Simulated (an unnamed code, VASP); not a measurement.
# CsSnBr3: VASP beside the unnamed code

Aim: how closely do two programs agree when they are given the same cell, functional and k mesh?

Main program and level: unnamed code; plane waves, with VASP 6.6.1 beside it; G0W0 gap at PBE.

### Step 1. The starting structure

It takes space group Pm-3m (No. 221, cubic). The conventional cell has a = 5.839 Å, b = 5.839 Å, c = 5.839 Å, α = 90.00°, β = 90.00°, γ = 90.00°. Cs has 12 Br at 4.13 Å nearest. Sn has 6 Br at 2.92 Å nearest. Br has 2 Sn at 2.92 Å and 4 Cs at 4.13 Å nearest. Farther neighbours and most contacts between anions are not listed.

### Step 2. VASP: G0W0 gap, PBE

Quasiparticle shifts depend on high empty states and on the cores, so they are the hardest test of two PAW sets.

Lines of VASP's logs that name or quote its potential files are left out.

File INCAR:

```
SYSTEM = CsSnBr3
PREC = Accurate
ENCUT = 300
ISMEAR = 0
SIGMA = 0.01
LREAL = .FALSE.
GGA = PE
NBANDS = 1008
ALGO = EVGW0
NELMGW = 1
ENCUTGW = 170
NOMEGA = 48
PRECFOCK = Fast
NBANDSGW = 32
LWAVE = .FALSE.
LCHARG = .FALSE.
```

File POSCAR:

```
CsSnBr3
1.0
    5.8390056100      0.0000000000      0.0000000000
    0.0000000000      5.8390056100      0.0000000000
    0.0000000000      0.0000000000      5.8390056100
Cs Sn Br
1 1 3
Direct
    0.0000000000      0.0000000000      0.0000000000
    0.5000000000      0.5000000000      0.5000000000
    0.5000000000      0.0000000000      0.5000000000
    0.5000000000      0.5000000000      0.0000000000
    0.0000000000      0.5000000000      0.5000000000
```

File KPOINTS:

```
Automatic mesh
0
Gamma
4 4 4
0 0 0
```

Potentials, in the order of the species: Cs_sv_GW, Sn_d_GW and Br_GW (PBE family, release 64).

Run with:

```bash
> mpirun -np 8 vasp_std
```

Numbers of over 12 decimals in the logs are rounded to 6 here.

The log of the run:

```text
[banner, memory and clock lines left out]
running    8 mpi-ranks, on    1 nodes
 distrk:  each k-point on    8 cores,    1 groups
 distr:  one band on    1 cores,    8 groups

 POSCAR found type information on POSCAR CsSnBr
 POSCAR found :  3 types and       5 ions
|                                                                             |
|           W    W    AA    RRRRR   N    N  II  N    N   GGGG   !!!           |
|           W    W   A  A   R    R  NN   N  II  NN   N  G    G  !!!           |
|           W    W  A    A  R    R  N N  N  II  N N  N  G       !!!           |
|           W WW W  AAAAAA  RRRRR   N  N N  II  N  N N  G  GGG   !            |
|           WW  WW  A    A  R   R   N   NN  II  N   NN  G    G                |
|           W    W  A    A  R    R  N    N  II  N    N   GGGG   !!!           |
|                                                                             |
|     For optimal performance we recommend to set                             |
|       NCORE = 2 up to number-of-cores-per-socket                            |
|     NCORE specifies how many cores store one orbital (NPAR=cpu/NCORE).      |
|     This setting can greatly improve the performance of VASP for DFT.       |
|     The default, NCORE=1 might be grossly inefficient on modern             |
|     multi-core architectures or massively parallel machines. Do your [...]  |
|     Unfortunately you need to use the default for GW and RPA                |
|     calculations (for HF NCORE is supported but not extensively tested      |
|     yet).                                                                   |
|                                                                             |

|                                                                             |
|           W    W    AA    RRRRR   N    N  II  N    N   GGGG   !!!           |
|           W    W   A  A   R    R  NN   N  II  NN   N  G    G  !!!           |
|           W    W  A    A  R    R  N N  N  II  N N  N  G       !!!           |
|           W WW W  AAAAAA  RRRRR   N  N N  II  N  N N  G  GGG   !            |
|           WW  WW  A    A  R   R   N   NN  II  N   NN  G    G                |
|           W    W  A    A  R    R  N    N  II  N    N   GGGG   !!!           |
|                                                                             |
|     The default for ENCUTGWSOFT is different in this version of VASP.       |
|     please manually set ENCUTGWSOFT =170 in the INCAR file.                 |
|                                                                             |

 LDA part: xc-table for (Slater+PW92), standard interpolation
 found WAVECAR, reading the header
 POSCAR, INCAR and KPOINTS ok, starting setup
 FFT: planning ... GRIDC
 FFT: planning ... GRID_SOFT
 FFT: planning ... GRID
 reading WAVECAR
 the WAVECAR file was read successfully
 initial charge from wavefunction

 The Fermi energy was updated, please check that it is located mid-gap
 values below the HOMO (VB) or above the LUMO (CB) will cause erroneous energies
 E-fermi :   2.4027

 calculate exact exchange contribution
 the WAVEDER file was read successfully
|                                                                             |
|           W    W    AA    RRRRR   N    N  II  N    N   GGGG   !!!           |
|           W    W   A  A   R    R  NN   N  II  NN   N  G    G  !!!           |
|           W    W  A    A  R    R  N N  N  II  N N  N  G       !!!           |
|           W WW W  AAAAAA  RRRRR   N  N N  II  N  N N  G  GGG   !            |
|           WW  WW  A    A  R   R   N   NN  II  N   NN  G    G                |
|           W    W  A    A  R    R  N    N  II  N    N   GGGG   !!!           |
|                                                                             |
|     Automatic setting of frequency mesh for GW failed. Frequency mesh       |
|     properly not suitable for determining QP energies. Consider             |
|     increasing number of kpoints.                                           |
|                                                                             |

energies w=
    0.000    0.000    0.337    0.000    0.673    0.000    1.006    0.000
    1.334    0.000    1.659    0.000    1.977    0.000    2.290    0.000
    2.597    0.000    2.898    0.000    3.194    0.000    3.485    0.000
    3.772    0.000    4.055    0.000    4.336    0.000    4.616    0.000
    4.896    0.000    5.177    0.000    5.460    0.000    5.747    0.000
    6.038    0.000    6.337    0.000    6.644    0.000    6.963    0.000
    7.295    0.000    7.642    0.000    8.010    0.000    8.400    0.000
    8.817    0.000    9.268    0.000    9.759    0.000   10.297    0.000
   10.894    0.000   11.563    0.000   12.320    0.000   13.189    0.000
   14.200    0.000   15.394    0.000   16.830    0.000   18.594    0.000
   20.817    0.000   23.705    0.000   27.610    0.000   33.176    0.000
   41.730    0.000   56.507    0.000   88.031    0.000  200.994    0.000
 responsefunction array rank=    1024
 LDA part: xc-table for (Slater+PW92), standard interpolation

 allocating   6 responsefunctions rank=  1024
 shmem allocating  48 responsefunctions rank=  1024
 response function shared by NCSHMEM nodes    1
 Doing            6  frequencies on each core in blocks of           48
NQ=   1    0.0000    0.0000    0.0000,
|.........|.........|.........|.........|.........|.........|.........|.........
 performed       3421000 updates of chi_q(r,r)
 total number of BLAS operations      28535.33 Gflops
NQ=   2    0.2500    0.0000    0.0000,
|.........|.........|.........|.........|.........|.........|.........|.........
 performed       8907000 updates of chi_q(r,r)
 total number of BLAS operations      71724.56 Gflops
NQ=   3    0.5000    0.0000    0.0000,
|.........|.........|.........|.........|.........|.........|.........|.........
 performed      13296000 updates of chi_q(r,r)
 total number of BLAS operations     108258.21 Gflops
NQ=   4    0.2500    0.2500    0.0000,
|.........|.........|.........|.........|.........|.........|.........|.........
 performed      19685000 updates of chi_q(r,r)
 total number of BLAS operations     158862.34 Gflops
NQ=   5    0.5000    0.2500    0.0000,
|.........|.........|.........|.........|.........|.........|.........|.........
 performed      26074000 updates of chi_q(r,r)
 total number of BLAS operations     209161.77 Gflops
NQ=   6    0.5000    0.5000    0.0000,
|.........|.........|.........|.........|.........|.........|.........|.........
 performed      30398000 updates of chi_q(r,r)
 total number of BLAS operations     245441.36 Gflops
NQ=   7    0.2500    0.2500    0.2500,
|.........|.........|.........|.........|.........|.........|.........|.........
 performed      35497000 updates of chi_q(r,r)
 total number of BLAS operations     286478.54 Gflops
NQ=   8    0.5000    0.2500    0.2500,
|.........|.........|.........|.........|.........|.........|.........|.........
 performed      41499000 updates of chi_q(r,r)
 total number of BLAS operations     335461.10 Gflops
NQ=   9    0.5000    0.5000    0.2500,
|.........|.........|.........|.........|.........|.........|.........|.........
 performed      46856000 updates of chi_q(r,r)
 total number of BLAS operations     378661.08 Gflops
NQ=  10    0.5000    0.5000    0.5000,
|.........|.........|.........|.........|.........|.........|.........|.........
 performed      50277000 updates of chi_q(r,r)
 total number of BLAS operations     404310.77 Gflops
 resolving degeneracies of screened two electron integrals

 calculate QP shifts <psi_nk| G(iteration)W_0 |psi_nk>: iteration 1
 entering main loop
```

Parts of OUTCAR (step 2):

```text
ion  position               nearest neighbor table
   1  0.000  0.000  0.000-
   2  0.500  0.500  0.500-   3 2.92   4 2.92   5 2.92   4 2.92   3 2.92   5 2.92
   3  0.500  0.000  0.500-   2 2.92   2 2.92
   4  0.500  0.500  0.000-   2 2.92   2 2.92
   5  0.000  0.500  0.500-   2 2.92   2 2.92

  LATTYP: Found a simple cubic cell.
 ALAT       =     5.8390056100

 Subroutine GETGRP returns: Found 48 space group operations
 (whereof 48 operations were pure point group operations)

The static configuration has the point symmetry O_h .

 Found     10 irreducible k-points:

   k-points           NKPTS =     10   k-points in BZ     NKDIM =     64   number of bands    NBANDS=   1008

   dimension x,y,z NGX =    36 NGY =   36 NGZ =   36
   dimension x,y,z NGXF=    72 NGYF=   72 NGZF=   72

   ENCUT  =  300.0 eV  22.05 Ry    4.70 a.u.   8.25  8.25  8.25*2*pi/ulx,y,z

   NELECT =      44.0000    total number of electrons

  energy-cutoff  :      300.00
  volume of cell :      199.07
      direct lattice vectors                 reciprocal lattice vectors
     5.839005610  0.000000000  0.000000000     0.171262038  0.000000000  0.000000000
     0.000000000  5.839005610  0.000000000     0.000000000  0.171262038  0.000000000
     0.000000000  0.000000000  5.839005610     0.000000000  0.000000000  0.171262038

 k-points in reciprocal lattice and weights: Automatic mesh
   0.00000000  0.00000000  0.00000000       0.016
   0.25000000  0.00000000  0.00000000       0.094
   0.50000000  0.00000000  0.00000000       0.047
   0.25000000  0.25000000  0.00000000       0.188
   0.50000000  0.25000000  0.00000000       0.188
   0.50000000  0.50000000  0.00000000       0.047
   0.25000000  0.25000000  0.25000000       0.125
   0.50000000  0.25000000  0.25000000       0.188
   0.50000000  0.50000000  0.25000000       0.094
   0.50000000  0.50000000  0.50000000       0.016

 E-fermi :   2.4027

 QP shifts <psi_nk| G(iteration)W_0 |psi_nk>: iteration 1
 for sc-GW calculations column KS-energies equals QP-energies in previous step
 and V_xc(KS)=  KS-energies - (<T + V_ion + V_H > + <T+V_H+V_ion>^1  + <V_x>^1)
 k-point   1 :       0.0000    0.0000    0.0000
  band No.  KS-energies  QP-energies   sigma(KS)   V_xc(KS)     V^pw_x(r,r')   Z            occupation Imag(sigma)
    ...
     19      -0.8356      -2.0986     -14.0049     -12.2190     -16.2130       0.7072       2.0000       0.0600
     20      -0.7056      -1.9026     -14.1988     -12.5104     -16.3058       0.7090       2.0000       0.0499
     21      -0.7056      -1.9026     -14.1988     -12.5104     -16.3058       0.7090       2.0000       0.0499
     22      -0.7056      -1.9026     -14.1988     -12.5104     -16.3058       0.7090       2.0000       0.0499
     23       4.4032       4.5186      -6.0182      -6.1622      -2.6306       0.8018       0.0000      -0.1848
     24       5.4480       5.6997      -6.0369      -6.3511      -2.7000       0.8009       0.0000      -0.1846
     25       5.4480       5.6997      -6.0369      -6.3511      -2.7000       0.8009       0.0000      -0.1846
     26       6.0986       6.4207      -6.9020      -7.3114      -3.3146       0.7868       0.0000      -0.1991
    ...

 k-point   2 :       0.2500    0.0000    0.0000
  band No.  KS-energies  QP-energies   sigma(KS)   V_xc(KS)     V^pw_x(r,r')   Z            occupation Imag(sigma)
    ...
     19      -0.9043      -2.1678     -13.8348     -12.0482     -16.0440       0.7072       2.0000       0.0616
     20      -0.7715      -1.9832     -14.0969     -12.3866     -16.2324       0.7084       2.0000       0.0537
     21      -0.7715      -1.9832     -14.0969     -12.3866     -16.2324       0.7084       2.0000       0.0537
     22      -0.6018      -1.6768     -13.9453     -12.4420     -15.6975       0.7151       2.0000       0.0467
     23       4.9730       5.1218      -6.8783      -7.0670      -3.3816       0.7888       0.0000      -0.1994
     24       5.3725       5.5735     -10.3695     -10.6422      -6.1989       0.7371       0.0000      -0.3230
     25       5.8349       6.1007      -6.2248      -6.5589      -2.8127       0.7955       0.0000      -0.1923
     26       5.9016       6.2076      -6.3752      -6.7600      -2.9810       0.7952       0.0000      -0.1871
    ...

 k-point   3 :       0.5000    0.0000    0.0000
  band No.  KS-energies  QP-energies   sigma(KS)   V_xc(KS)     V^pw_x(r,r')   Z            occupation Imag(sigma)
    ...
     19      -0.9696      -2.2316     -13.6825     -11.8948     -15.8954       0.7059       2.0000       0.0634
     20      -0.8220      -2.0457     -13.9971     -12.2681     -16.1576       0.7078       2.0000       0.0582
     21      -0.8220      -2.0457     -13.9971     -12.2681     -16.1576       0.7078       2.0000       0.0582
     22       0.1688      -0.6957     -14.0466     -12.8616     -15.0520       0.7296       2.0000       0.0240
     23       3.6345       3.7809     -10.3389     -10.5339      -6.6346       0.7508       0.0000      -0.2838
     24       5.8404       6.1033      -6.7817      -7.1143      -3.2799       0.7902       0.0000      -0.1889
     25       6.4652       6.5464      -6.3144      -6.4175      -2.7330       0.7876       0.0000      -0.2174
     26       6.4919       6.8915      -6.8373      -7.3433      -3.3639       0.7897       0.0000      -0.1918
    ...

 k-point   4 :       0.2500    0.2500    0.0000
  band No.  KS-energies  QP-energies   sigma(KS)   V_xc(KS)     V^pw_x(r,r')   Z            occupation Imag(sigma)
    ...
     19      -0.8754      -2.1022     -13.9599     -12.2265     -16.1252       0.7077       2.0000       0.0566
     20      -0.8329      -2.0577     -14.0134     -12.2849     -16.1624       0.7086       2.0000       0.0554
     21      -0.6005      -1.8201     -14.2261     -12.5095     -16.3315       0.7105       2.0000       0.0517
     22      -0.4058      -1.3879     -13.7136     -12.3518     -15.1066       0.7212       2.0000       0.0357
     23       5.0042       5.1988     -10.7443     -11.0092      -6.6469       0.7348       0.0000      -0.3185
     24       5.1158       5.2881      -9.7111      -9.9410      -5.7726       0.7494       0.0000      -0.2773
     25       5.5764       5.7739      -7.3750      -7.6288      -3.7178       0.7783       0.0000      -0.2207
     26       6.1661       6.5096      -6.6268      -7.0615      -3.1273       0.7902       0.0000      -0.1992
    ...

[... 4 further parts left out ...]
```

### Correction: the frequency grid was too coarse

The log of VASP's run of step 2 flags a fault:

```text
 -----------------------------------------------------------------------------
|                                                                             |
|           W    W    AA    RRRRR   N    N  II  N    N   GGGG   !!!           |
|           W    W   A  A   R    R  NN   N  II  NN   N  G    G  !!!           |
|           W    W  A    A  R    R  N N  N  II  N N  N  G       !!!           |
|           W WW W  AAAAAA  RRRRR   N  N N  II  N  N N  G  GGG   !            |
|           WW  WW  A    A  R   R   N   NN  II  N   NN  G    G                |
|           W    W  A    A  R    R  N    N  II  N    N   GGGG   !!!           |
|                                                                             |
|     Automatic setting of frequency mesh for GW failed. Frequency mesh       |
|     properly not suitable for determining QP energies. Consider             |
|     increasing number of kpoints.                                           |
|                                                                             |
 -----------------------------------------------------------------------------
```

NOMEGA = 48 has to cover frequencies up to 201 eV, and near 10 eV its points are 0.54 eV apart. Its first step, 0.34 eV, is too large beside a starting gap of 0.50 eV. The warning suggests more k points, but the grid itself can be refined on the same mesh. A coarse grid also brings a wide broadening, because the default CSHIFT goes as OMEGAMAX/NOMEGA, and that shifts the quasiparticle levels.

The rerun takes more frequencies, sets the end of the grid's dense part (OMEGAMAX), and fixes CSHIFT so that grid and broadening can be tested one at a time. After a fresh ground state and empty bands, the GW step runs with these changes:

```diff
-NOMEGA = 48
+NOMEGA = 384
+MAXMEM = 1400
+OMEGAMAX = 30
+CSHIFT = 0.2
```

MAXMEM only caps each rank's memory. All runs of the test:

| run | NOMEGA | OMEGAMAX (eV) | CSHIFT (eV) | spacing near 10 eV (eV) | grid warning | gap (eV) |
| --- | --- | --- | --- | --- | --- | --- |
| first run | 48 | default | default | 0.54 | yes | 1.260 |
| the same again | 48 | default | default | 0.54 | yes | 1.260 |
| test | 192 | 30 | 0.4 | 0.18 | no | 1.231 |
| test | 192 | 30 | 0.2 | 0.18 | no | 1.169 |
| rerun | 384 | 30 | 0.2 | 0.15 | no | 1.163 |
| test | 384 | 30 | 0.1 | 0.15 | no | 1.134 |

Doubling the grid from 192 to 384 points moves the gap by 5 meV, and the warning is gone. By the logs the larger grid is hardly any finer near 10 eV, so it doesn't test the spacing there. Halving the broadening from 0.4 to 0.2 eV moves it by 62 meV, and halving it again by 29 meV. So the frequency integration is still uncertain by about 0.07 eV. Differences are taken before rounding. The first run was on 8 MPI ranks of AMD EPYC 7R43 (Zen 3), shared host. The new runs used another build of VASP 6.6.1, on 28 MPI ranks of AMD EPYC (Zen 4) in a virtual machine, shared host.

The quasiparticle gap on this mesh is 1.16 eV, not 1.26 eV: the first grid put it 0.10 eV (8 %) too high. Anything else that rests on VASP's first quasiparticle levels still carries the first grid's error. Convergence in the bands, the response cutoff and the k mesh is a separate matter, which this test doesn't settle.

(Part 1 of 2 ends here.)

[Lines on the potential files, build, host, timing and source positions are cut from VASP's logs without a mark.]

[Logs are printed without paths, hosts, clocks, repeated set-up lines and the standing remarks that a program may print on its own settings, such as how far it seeks lower states.]

[Hosts, paths, dates, database ids (printed as entryN), source tags and the programs' standing remarks are cut or masked in the printed files.]
